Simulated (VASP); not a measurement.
# SrCl2 in VASP: notebook

Aim: see how the results for SrCl2 move with the level of theory and the settings. Levels: PBE, HSE06. Tasks: relaxation of cell and atoms, single point.

All numbers are computed with VASP 6.6.1; they aren't measurements. Logs are shortened: lines on timing, memory, paths and dates and some standing lists are left out, and cuts for length are marked.

## Step 1: The cell of the first run

The cell holds a slab with vacuum, 3 atoms: a = 3.766 Å, b = 3.766 Å, c = 18.000 Å, α = 90.00°, β = 90.00°, γ = 120.00°.

## Step 2: Relaxation of cell and atoms, PBE

The input, INCAR:

```
SYSTEM = SrCl2
ALGO     = Normal         ! electronic algorithm
DIPOL    = 0.5 0.5 0.500
EDIFF    = 1E-6           ! SCF threshold, eV
EDIFFG   = -0.005         ! ionic threshold
ENCUT    = 600            ! plane-wave cutoff, eV
GGA      = PE             ! functional
IBRION   = 2              ! ionic algorithm
IDIPOL   = 3            
ISIF     = 3              ! what is computed and relaxed
ISMEAR   = -1             ! smearing method
LASPH    = .True.         ! aspherical terms in the spheres
LCHARG   = .False.        ! write CHGCAR
LDIPOL   = .True.       
LREAL    = .False.        ! projectors in reciprocal space
LWAVE    = .False.        ! write WAVECAR
NELM     = 100            ! most SCF steps
NSW      = 80             ! ionic steps
PREC     = Accurate       ! precision mode
SIGMA    = 0.02           ! smearing width, eV
```

The input, KPOINTS:

```
k-points
0
Gamma
  12 12 1
  0 0 0
```

The input, POSCAR:

```
SrCl2
1.0
    3.7656477900      0.0000000000      0.0000000000
   -1.8828238950      3.2611466478      0.0000000000
    0.0000000000      0.0000000000     18.0000000000
Sr Cl
1 2
Direct
    0.3333333333      0.6666666667      0.5000000000
    0.6666666667      0.3333333333      0.6021304300
    0.6666666667      0.3333333333      0.3978695700
```

Potentials or basis: VASP PAW PBE potentials, release 64 (Sr_sv, Cl).

Command:

```
> cat potpaw_PBE.64/Sr_sv/POTCAR potpaw_PBE.64/Cl/POTCAR > POTCAR
> mpirun -np 1 vasp_std > vasp.out
```

OUTCAR:

```text
SYSTEM = SrCl2
   EDIFF = 1E-6
   EDIFFG = -0.005
   ENCUT = 600
   GGA = PE
   IBRION = 2
   ISIF = 3
   ISMEAR = -1
   LASPH = .True.
   LREAL = .False.
   NELM = 100
   NSW = 80
   PREC = Accurate

 ion  position               nearest neighbor table
   1  0.333  0.667  0.500-   2 2.85   3 2.85   2 2.85   3 2.85   2 2.85   3 2.85
   2  0.667  0.333  0.602-   1 2.85   1 2.85   1 2.85
   3  0.667  0.333  0.398-   1 2.85   1 2.85   1 2.85

  LATTYP: Found a hexagonal cell.
 ALAT       =     3.7656477900
 C/A-ratio  =     4.7800540581

  Lattice vectors:

 A1 = (   3.7656477900,   0.0000000000,   0.0000000000)
 A2 = (  -1.8828238950,   3.2611466478,   0.0000000000)
 A3 = (   0.0000000000,   0.0000000000,  18.0000000000)

Analysis of symmetry for initial positions (statically):
=====================================================================
 Subroutine PRICEL returns:
 Original cell was already a primitive cell.

 Routine SETGRP: Setting up the symmetry group for a
 hexagonal supercell.

 Subroutine GETGRP returns: Found 12 space group operations
 (whereof 12 operations were pure point group operations)
 out of a pool of 24 trial point group operations.

The static configuration has the point symmetry D_3h.

Analysis of symmetry for dynamics (positions and initial velocities):
=====================================================================
 Subroutine PRICEL returns:
 Original cell was already a primitive cell.

 Routine SETGRP: Setting up the symmetry group for a
 hexagonal supercell.

 Subroutine GETGRP returns: Found 12 space group operations
 (whereof 12 operations were pure point group operations)
 out of a pool of 24 trial point group operations.

The dynamic configuration has the point symmetry D_3h.

 Subroutine INISYM returns: Found 12 space group operations
 (whereof 12 operations are pure point group operations),
 and found     1 'primitive' translations

----------------------------------------------------------------------------------------

                                     Primitive cell

  volume of cell :     221.0459

  direct lattice vectors                    reciprocal lattice vectors
     3.765647790  0.000000000  0.000000000     0.265558559  0.153320305  0.000000000
    -1.882823895  3.261146648  0.000000000     0.000000000  0.306640611  0.000000000
     0.000000000  0.000000000 18.000000000     0.000000000  0.000000000  0.055555556

  length of vectors
     3.765647790  3.765647790 18.000000000     0.306640611  0.306640611  0.055555556

  position of ions in fractional coordinates (direct lattice)
     0.333333333  0.666666667  0.500000000
     0.666666667  0.333333333  0.602130430
     0.666666667  0.333333333  0.397869570

  ion indices of the primitive-cell ions
   primitive index   ion index
                 1           1
                 2           2
                 3           3

----------------------------------------------------------------------------------------

 KPOINTS: k-points

Automatic generation of k-mesh.
 Grid dimensions read from file:
 generate k-points for:   12   12    1

 Generating k-lattice:

  Cartesian coordinates                     Fractional coordinates (reciprocal lattice)
     0.022129880  0.012776692  0.000000000     0.083333333 -0.000000000  0.000000000
     0.000000000  0.025553384  0.000000000     0.000000000  0.083333333  0.000000000
     0.000000000  0.000000000  0.055555556     0.000000000  0.000000000  1.000000000

  Length of vectors
     0.025553384  0.025553384  0.055555556

  Shift w.r.t. Gamma in fractional coordinates (k-lattice)
     0.000000000  0.000000000  0.000000000

 Subroutine IBZKPT returns following result:
 ===========================================

 Found     19 irreducible k-points:

 Following reciprocal coordinates:
            Coordinates               Weight
  0.000000  0.000000  0.000000      1.000000
  0.083333 -0.000000  0.000000      6.000000
  0.166667 -0.000000  0.000000      6.000000
  0.250000 -0.000000  0.000000      6.000000
  0.333333 -0.000000  0.000000      6.000000
  0.416667  0.000000  0.000000      6.000000
[... 11 lines left out ...]
  0.333333  0.250000  0.000000     12.000000
  0.333333  0.333333  0.000000      2.000000
   k-points           NKPTS =     19   k-points in BZ     NKDIM =     19   number of bands    NBANDS=     16
   number of dos      NEDOS =    301   number of ions     NIONS =      3
   total plane-waves  NPLWV = 129600
   dimension x,y,z NGX =    30 NGY =   30 NGZ =  144
   dimension x,y,z NGXF=    60 NGYF=   60 NGZF=  288
   ions per type =               1   2
   NGX,Y,Z   is equivalent  to a cutoff of  13.24, 13.24, 13.30 a.u.
   NGXF,Y,Z  is equivalent  to a cutoff of  26.49, 26.49, 26.60 a.u.
 SYSTEM =  SrCl2
   PREC   = accura    normal or accurate (medium, high low for compatibility)
   ISTART =      0    job   : 0-new  1-cont  2-samecut
   ICHARG =      2    charge: 1-file 2-atom 10-const
   ISPIN  =      1    spin polarized calculation?
   LNONCOLLINEAR =      F non collinear calculations
   LSORBIT =      F    spin-orbit coupling
   LASPH  =      T    aspherical Exc in radial PAW
   ENCUT  =  600.0 eV  44.10 Ry    6.64 a.u.   7.52  7.52 35.95*2*pi/ulx,y,z
   NELM   =    100;   NELMIN=  2; NELMDL= -5     # of ELM steps
   EDIFF  = 0.1E-05   stopping-criterion for ELM
   LREAL  =      F    real-space projection
   EDIFFG = -.5E-02   stopping-criterion for IOM
   NSW    =     80    number of steps for IOM
   IBRION =      2    ionic relax: 0-MD 1-quasi-New 2-CG
   NFREE  =      1    steps in history (QN), initial steepest desc. (CG)
   ISIF   =      3    stress and relaxation
   ISYM   =      2    0-nonsym 1-usesym 2-fastsym
   POTIM  = 0.5000    time-step for ionic-motion
   TEBEG  =    0.0;   TEEND  =   0.0 temperature during run
   PSTRESS=    0.0 pullay stress
   NELECT =      24.0000    total number of electrons
   NUPDOWN=      -1.0000    fix difference up-down
   EMIN   =  10.00;   EMAX   =-10.00  energy-range for DOS
   EFERMI =   0.00;   METHOD = LEGACY
   ISMEAR =    -1;   SIGMA  =   0.02  broadening in eV -4-tet -1-fermi 0-gaus
   EFERMI_NEDOS =   21; number of points for ismear=-14 and -15
   IALGO  =     38    algorithm
   IMIX   =      4    mixing-type and parameters
     AMIX     =   0.40;   BMIX     =  1.00
     AMIX_MAG =   1.60;   BMIX_MAG =  1.00
  volume/ion in A,a.u.               =      73.68       497.23
  Fermi-wavevector in a.u.,A,eV,Ry     =   0.781000  1.475876  8.299025  0.609961
  Thomas-Fermi vector in A             =   1.884427
   LORBIT       =      0    0 simple, 1 ext, 2 COOP (PROOUT), +10 PAW based schemes
   GGA     = PE    functional components
   LHFCALC =     F    Hartree Fock is set to
   AEXX    =    0.0000 exact exchange contribution
   IVDW    =     0    specifies the selected vdW correction
   LEPSILON=     F    determine dielectric tensor
   LRPA    =     F    only Hartree local field effects (RPA)
 conjugate gradient relaxation of ions
 non-spin polarized calculation
  energy-cutoff  :      600.00
  volume of cell :      221.05
 maximum number of plane-waves:      7418
   NGX = 15   NGY = 15   NGZ = 71

--------------------------------------- Ionic step        1  -------------------------------------------

 number of electron      23.9999997 magnetization

 Free energy of the ion-electron system (eV)
  ---------------------------------------------------
  ext. energy  EPLUGINS =         0.00000000
  ---------------------------------------------------
  free energy    TOTEN  =       -11.69900108 eV

  energy without entropy =      -11.69900108  energy(sigma->0) =      -11.69900108

------------------------ aborting loop because EDIFF is reached ----------------------------------------

  FORCE on cell =-STRESS in cart. coord.  units (eV):
  Direction    XX          YY          ZZ          XY          YZ          ZX
  --------------------------------------------------------------------------------------
  -------------------------------------------------------------------------------------
  Total        3.9489079      3.9489079     -1.0142752      0.0000000      0.0000000      0.0000000
  in kB       28.6223351     28.6223351     -7.3516336      0.0000000      0.0000000      0.0000000
  external PRESSURE =      16.6310122 kB  Pullay stress =       0.0000000 kB
[... 92 lines left out ...]
  FREE ENERGIE OF THE ION-ELECTRON SYSTEM (eV)
  ---------------------------------------------------
  free  energy   TOTEN  =       -12.1356494413 eV

  energy  without entropy=      -12.1356494413  energy(sigma->0) =      -12.13564944

 dipolmoment           0.000000      0.000000      0.000000 electrons x Angstroem

[... ionic steps 4 to 8 ...]

--------------------------------------- Ionic step        9  -------------------------------------------

 number of electron      24.0000001 magnetization

------------------------ aborting loop because EDIFF is reached ----------------------------------------

  FORCE on cell =-STRESS in cart. coord.  units (eV):
  Direction    XX          YY          ZZ          XY          YZ          ZX
  --------------------------------------------------------------------------------------
  -------------------------------------------------------------------------------------
  Total        0.0090468      0.0090468     -0.0151779      0.0000000      0.0000000     -0.0000000
  in kB        0.0561259      0.0561259     -0.0941630      0.0000000      0.0000000     -0.0000000
  external PRESSURE =       0.0060296 kB  Pullay stress =       0.0000000 kB
[... 55 lines left out ...]
  FREE ENERGIE OF THE ION-ELECTRON SYSTEM (eV)
  ---------------------------------------------------
  free  energy   TOTEN  =       -12.1946543911 eV

  energy  without entropy=      -12.1946543911  energy(sigma->0) =      -12.19465439

 dipolmoment          -0.000000      0.000000     -0.000000 electrons x Angstroem

--------------------------------------- Ionic step       11  -------------------------------------------

 number of electron      24.0000001 magnetization

 dipolmoment           0.000000     -0.000000      0.000000 electrons x Angstroem

 Free energy of the ion-electron system (eV)
  ---------------------------------------------------
  ext. energy  EPLUGINS =         0.00000000
  ---------------------------------------------------
  free energy    TOTEN  =       -12.19465662 eV

  energy without entropy =      -12.19465662  energy(sigma->0) =      -12.19465662

 E-fermi :  -4.8189     XC(G=0):  -3.3444

 val. band max:       -5.4142436391   @ k =   0.1667   0.0833   0.0000
 cond. band min:      -0.4406211276   @ k =   0.0000   0.0000   0.0000
 fundamental gap:      4.9736225115
 Fermi energy:        -4.8189476198

 k-point     1 :       0.0000    0.0000    0.0000
  band No.  band energies     occupation
      1     -38.3691      2.00000
      2     -20.5454      2.00000
      3     -20.3386      2.00000
      4     -20.3386      2.00000
      5     -18.1266      2.00000
      6     -17.5478      2.00000
[... 8 lines left out ...]
     15       1.4208      0.00000
     16       1.4208      0.00000
[... 327 lines left out ...]
      2     -20.7066      2.00000
      3     -20.4735      2.00000
      4     -20.3293      2.00000
      5     -17.7836      2.00000
      6     -17.6692      2.00000
[... 8 lines left out ...]
     15       2.6815      0.00000
     16       2.9330      0.00000

------------------------ aborting loop because EDIFF is reached ----------------------------------------

 vacuum level on the upper side and lower side of the slab       (xc-potential included)        -0.151        -0.151

  FORCE on cell =-STRESS in cart. coord.  units (eV):
  Direction    XX          YY          ZZ          XY          YZ          ZX
  --------------------------------------------------------------------------------------
  -------------------------------------------------------------------------------------
  Total       -0.0032105     -0.0032105     -0.0037353      0.0000000      0.0000000      0.0000000
  in kB       -0.0198979     -0.0198979     -0.0231509      0.0000000      0.0000000      0.0000000
  external PRESSURE =      -0.0209822 kB  Pullay stress =       0.0000000 kB

 VOLUME and BASIS-vectors are now :
 -----------------------------------------------------------------------------
  energy-cutoff  :      600.00
  volume of cell :      258.51
      direct lattice vectors                 reciprocal lattice vectors
     4.221412994 -0.000000000  0.000000000     0.236887507  0.136767066 -0.000000000
    -2.110706497  3.655850892 -0.000000000     0.000000000  0.273534132  0.000000000
     0.000000000 -0.000000000 16.750324230    -0.000000000  0.000000000  0.059700337
[... 9 lines left out ...]
  FREE ENERGIE OF THE ION-ELECTRON SYSTEM (eV)
  ---------------------------------------------------
  free  energy   TOTEN  =       -12.1946566156 eV

  energy  without entropy=      -12.1946566156  energy(sigma->0) =      -12.19465662

 reached required accuracy - stopping structural energy minimisation

 vacuum level on the upper side and lower side of the slab         2.532         2.532
```

Wall time 5.9 min (1 thread of AMD EPYC 9R45 (Zen 5), shared host); peak memory 0.39 GiB.

Results:

| Property | Result |
| --- | --- |
| Free energy | -12.1947 eV |
| Relaxed cell | a = 4.221 Å, b = 4.221 Å, c = 16.750 Å, α = 90.00°, β = 90.00°, γ = 120.00° |
| Space group after relaxing (to 0.1 Å) | P-6m2 (No. 187) |
| Energy gained by relaxing | 165.2 meV/atom |
| Ionic steps | 11 |
| Band gap on the k mesh | 4.97 eV (least direct gap 5.00 eV) |

Forces in eV/Å, atoms in the order of the input:
```
Sr   0.000  0.000  0.000
Cl   0.000  0.000  0.003
Cl   0.000  0.000 -0.003
```

The path:
```
step  energy change (eV)  largest force (eV/Å)  pressure (GPa)  volume (Å³)
   1              0.0000                0.2742            1.66       221.05
   2             -0.3566                0.4623            0.24       245.93
   3             -0.4366                0.5296           -0.42       263.55
   4             -0.4391                0.5363           -0.52       266.60
   5             -0.4954                0.0341           -0.05       259.35
   6             -0.4956                0.0003           -0.01       258.91
   7             -0.4956                0.0120           -0.01       258.75
   8             -0.4956                0.0061            0.00       258.61
   9             -0.4956                0.0077            0.00       258.25
  10             -0.4957                0.0015            0.00       258.40
  11             -0.4957                0.0025            0.00       258.51
```

Final structure:
```xyz
3
Lattice="4.2214 0.0000 0.0000 -2.1107 3.6559 0.0000 0.0000 0.0000 16.7503" Properties=species:S:1:pos:R:3 pbc="T T T"
Sr    0.0000    2.4372    8.3752
Cl    2.1107    1.2186   10.0307
Cl    2.1107    1.2186    6.7196
```

Caveat: the volume moved by over 15 % at a fixed basis, so the end points are rough; the relaxation moved the vacuum too, so the length across it says nothing of the material.

## Step 3: Single point, HSE06

This run uses another cell than the first one.

The input, POSCAR:

```
SrCl2
1.0
    4.2051454097      0.0000000000      0.0000000000
   -2.1025727049      3.6417627514      0.0000000000
    0.0000000000      0.0000000000     31.1533909600
Sr Cl
1 2
Direct
    0.3333333333      0.6666666667      0.2888931100
    0.6666666667      0.3333333333      0.3415996327
    0.6666666667      0.3333333333      0.2361865872
```

The input, INCAR.step1:

```
SYSTEM = SrCl2
PREC = Accurate
ENCUT = 520
EDIFF = 1E-5
ISMEAR = -1
SIGMA = 0.02
LREAL = .FALSE.
LASPH = .TRUE.
NELM = 60
ALGO = Normal
ISIF = 2
LWAVE = .TRUE.
LCHARG = .FALSE.
LDIPOL = .TRUE.
IDIPOL = 3
DIPOL = 0.5 0.5 0.289
GGA = PE
NBANDS = 19
```

The input, INCAR.step2:

```
SYSTEM = SrCl2
PREC = Accurate
ENCUT = 520
EDIFF = 1E-6
ISMEAR = -1
SIGMA = 0.02
LREAL = .FALSE.
LASPH = .TRUE.
NELM = 60
ALGO = Normal
ISIF = 2
LWAVE = .FALSE.
LCHARG = .FALSE.
LDIPOL = .TRUE.
IDIPOL = 3
DIPOL = 0.5 0.5 0.289
GGA = PE
LHFCALC = .TRUE.
HFSCREEN = 0.2079
PRECFOCK = Normal
ISTART = 1
NBANDS = 19
```

The input, KPOINTS:

```
regular mesh
0
G
  6 6 1
  0 0 0
```

Potentials or basis: VASP PAW PBE potentials, release 64 (Sr_sv, Cl).

Command:

```
> cat potpaw_PBE.64/Sr_sv/POTCAR potpaw_PBE.64/Cl/POTCAR > POTCAR
> cp INCAR.step1 INCAR
> mpirun -np 1 vasp_std > vasp.out
> cp INCAR.step2 INCAR
> mpirun -np 1 vasp_std > vasp.out
```

It took 54 min on 1 thread of Intel Xeon Platinum 8375C at 2.90GHz (Ice Lake), shared host; peak memory 0.75 GiB.

The run converged. Its results:

```yaml
Free_energy: -14.1641 eV
Largest_force: 0.018 eV/Å
Band_gap_on_the_k_mesh: 6.27 eV (least direct gap 6.29 eV)
```

Forces in eV/Å, atoms in the order of the input:
```
Sr   0.000  0.000  0.000
Cl   0.000  0.000  0.018
Cl   0.000  0.000 -0.018
```

Levels at points of the mesh, in eV from the valence-band top:
```csv
k point,band 9,band 10,band 11,band 12,band 13,band 14,band 15,band 16
"(0.00, 0.00, 0.00)",-0.84,-0.56,-0.56,-0.02,6.27,8.00,8.32,8.37
"(0.50, 0.00, 0.00)",-1.22,-0.90,-0.74,-0.03,6.32,8.70,9.39,9.91
```

Caveat: the PAW data sets were made with another functional, which shifts forces and pressure a little.

A closer look at the VASP input:

There is a fault in the input of one of the VASP runs behind these results (SrCl2, PBE, 12×12×1 mesh). ISIF = 3 relaxes the whole cell, including the vector across the vacuum. That length has no physical value to relax to, so the relaxed volume means nothing, and if the vacuum shrinks the periodic images begin to interact. Only the in-plane vectors should relax.

So the calculation was run again with this line in the INCAR, all else as before:

```
LATTICE_CONSTRAINTS = .TRUE. .TRUE. .FALSE.
```

|  | first run | second run |
| --- | --- | --- |
| length of the vector across the vacuum (Å) | 16.750 | 18.000 |
| relaxed length of the first cell vector (Å) | 4.221 | 4.221 |
| relaxed length of the second cell vector (Å) | 4.221 | 4.221 |
| gap on the k mesh (eV) | 4.97 | 4.98 |

The first run's third vector and volume are artefacts of the relaxation. The in-plane vectors agree to 0.002 Å, so those stand.

Both runs used VASP 6.6.1, the later one in a build with local bug fixes that don't change this comparison. The second took 9.3 min on one core of an Intel Xeon 6975P-C, on a shared host.
